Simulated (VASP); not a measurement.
Input of a VASP 6.6.1 run:

File INCAR:

```
PREC = Normal
ENCUT = 520
EDIFF = 1E-5
ISMEAR = 0
SIGMA = 0.05
LREAL = Auto
LASPH = T
NELM = 80
ALGO = Fast
ISIF = 3
LWAVE = F
LCHARG = F
GGA = PE
IBRION = 2
NSW = 110
EDIFFG = -0.03
ISYM = 0
```

Contents of KPOINTS:

```
Automatic mesh
0
Gamma
  4 4 2
```

POSCAR

```
ZnCd3Se3S
1.0
    4.2308572200      0.0039496300     -0.0019129900
    0.0039728900      4.2305209500     -0.0308771400
   -0.0054900800     -0.0880954600     12.0964592200
Zn Cd Se S
1 3 3 1
Direct
    0.9834510800      0.0040729800      0.0035532100
    0.0099654200      0.0053158400      0.4950906500
    0.5387238700      0.4906045900      0.2331893000
    0.4602538900      0.4957123000      0.7870339200
    0.0155467500      0.5124907100      0.6260663000
    0.4973263400      0.0115445600      0.3864000200
    0.9917741700      0.4831648800      0.0988705800
    0.4587174900      0.0090781300      0.8995208300
```

Potentials or basis: VASP PAW PBE potentials, release 64 (Zn, Cd, Se, S).

Command:

```console
$ cat potpaw_PBE.64/Zn/POTCAR potpaw_PBE.64/Cd/POTCAR potpaw_PBE.64/Se/POTCAR potpaw_PBE.64/S/POTCAR > POTCAR
$ mpirun -np 1 vasp_std > vasp.out
```

(1) Estimate the band gap on the k mesh.

(2) Predict the relaxed volume.

(3) Predict the space group after relaxing (to 0.05 Å).

(4) Estimate the relaxed cell.

Answers

(1) 0.63 eV, direct.

(2) 27.23 Å³/atom.

(3) Pm (No. 6).

(4) a = 4.238 Å, b = 4.265 Å, c = 12.053 Å, α = 90.05°, β = 90.02°, γ = 90.00°.

Run time: the PBE cell relaxation behind this (8 atoms in its input) needed 16 min of wall time on one MPI rank of Intel Xeon Platinum 8488C (Sapphire Rapids). The host was shared with other jobs.

Refining the calculation:

There is a warning in the output of the VASP run above:

```
You have a (more or less) 'small supercell' and for smaller cells
it is recommended to use the reciprocal-space projection scheme!
The real-space optimization is not efficient for small cells and it
is also less accurate ...
Therefore, set LREAL=.FALSE. in the INCAR file.
```

LREAL = Auto evaluates the projectors on a real-space grid. That approximation is meant to save time in large cells, and LREAL = .FALSE. avoids its error.

The run was repeated with this line in the INCAR, and nothing else changed:

```
LREAL = .FALSE.
```

The warning no longer appears.

|  | first run | second run |
| --- | --- | --- |
| relaxed volume per atom (Å³) | 27.23 | 27.28 |
| relaxed length of the first cell vector (Å) | 4.238 | 4.240 |
| relaxed length of the second cell vector (Å) | 4.265 | 4.272 |
| relaxed length of the third cell vector (Å) | 12.053 | 12.046 |
| gap on the k mesh (eV) | 0.63 | 0.63 |

Here the values hardly move, which could only be known by checking.

Both runs used VASP 6.6.1, the later one in a build with local bug fixes. The second took 20 min on one core of an Intel Xeon Platinum 8375C, on a shared host.
